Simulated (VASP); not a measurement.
Crystal: NaP2.

```
Na P
1.0
     4.34236    0.00000    0.00000
     0.00000    4.34236    0.00000
     0.00000    0.00000    6.25133
Na P
2 4
Direct
  0.00000 0.00000 0.00000
  0.50000 0.50000 0.50000
  0.00000 0.50000 0.20300
  0.00000 0.50000 0.70300
  0.50000 0.00000 0.29700
  0.50000 0.00000 0.79700
```

```yaml
Program: VASP 6.6.1
Task: relaxation of cell and atoms
Functional: PBE
Potentials_or_basis: VASP PAW PBE potentials, release 64 (Na_pv, P)
Cutoff: 600 eV
k_mesh: 4 × 4 × 4
Occupations: gaussian, width 0.1 eV
Spin: no spin polarisation
```

At the start: pressure 1.6 GPa; volume 19.65 Å³/atom.

Question: How do energy, volume and symmetry change on relaxing?

Answer: Over 9 steps the energy falls by 170.0 meV/atom and the volume is 19.48 Å³/atom (-0.8 %); space group P4_2/nmc (No. 137, to 0.1 Å) before, I4/mmm (No. 139, to 0.1 Å).

Step by step:
```
step  energy change (eV)  largest force (eV/Å)  pressure (GPa)  volume (Å³)
   1              0.0000                1.7153            1.61       117.88
   2             -0.4982                1.1658           -0.63       121.25
   3             -0.8536                0.4288           -2.97       126.60
   4             -0.8698                0.2565           -3.37       127.90
   5             -1.0133                0.0030           -0.26       118.10
   6             -1.0135                0.0163           -0.12       117.68
   7             -1.0134                0.0229           -0.02       117.49
   8             -1.0163                0.0166            0.03       117.34
   9             -1.0202                0.0018            0.18       116.89
```

Final structure:
```yaml
crystal:
  lattice:
    - [4.37475, 0.00000, 0.00000]
    - [0.00000, 4.37475, 0.00000]
    - [0.00000, 0.00000, 6.10787]
  atoms:
    - { symbol: Na, position: [0.00000, 0.00000, 0.00000] }
    - { symbol: Na, position: [0.50000, 0.50000, 0.50000] }
    - { symbol: P, position: [0.00000, 0.50000, 0.24995] }
    - { symbol: P, position: [0.00000, 0.50000, 0.74995] }
    - { symbol: P, position: [0.50000, 0.00000, 0.25005] }
    - { symbol: P, position: [0.50000, 0.00000, 0.75005] }
```

Caveat: the k points lie up to 0.36 Å⁻¹ apart in the final cell; the highest band isn't always empty, so the run may have too few bands.

Time and hardware: the PBE cell relaxation behind this (6 atoms in its input) took 2.6 min of wall time on one MPI rank of Intel Xeon 6975P-C (Granite Rapids). The command was `mpirun -np 1 vasp_std > vasp.out`. The host was shared with other jobs.

Follow-up:

There is a warning in the output of the VASP run above:

```
Your highest band is occupied at some k-points! Unless you are
performing a calculation for an insulator or semiconductor, without
unoccupied bands, you have included TOO FEW BANDS!! Please increase
the parameter NBANDS in file INCAR to ensure that the highest band
is unoccupied at all k-points. It is always recommended to include
a few unoccupied bands to accelerate the convergence of
molecular-dynamics runs (even for insulators or semiconductors),
since the presence of unoccupied bands improves wavefunction
prediction and helps to suppress 'band-crossings'.
```

With 21 bands the highest one wasn't always empty. A run without an empty band can't tell whether further states should be occupied, and if they should, its results are off.

So the calculation was run again with this line in the INCAR, and nothing else changed:

```
NBANDS = 30
```

The warning no longer appears.

|  | first run | second run |
| --- | --- | --- |
| energy per atom, σ → 0 (eV) | -3.3748 | -3.3817 |
| relaxed volume per atom (Å³) | 19.48 | 19.49 |
| relaxed length of the first cell vector (Å) | 4.375 | 4.381 |
| relaxed length of the third cell vector (Å) | 6.108 | 6.092 |

With the change the energy per atom falls by 0.0069 eV. As far as this setting goes, the second run's values are the better ones. The other settings and the input cell are as before, and weren't tested.

Both runs used VASP 6.6.1, the later one in a build with local bug fixes that don't change this comparison. The second took 156 s on one core of an Intel Xeon 6975P-C, on a shared host.
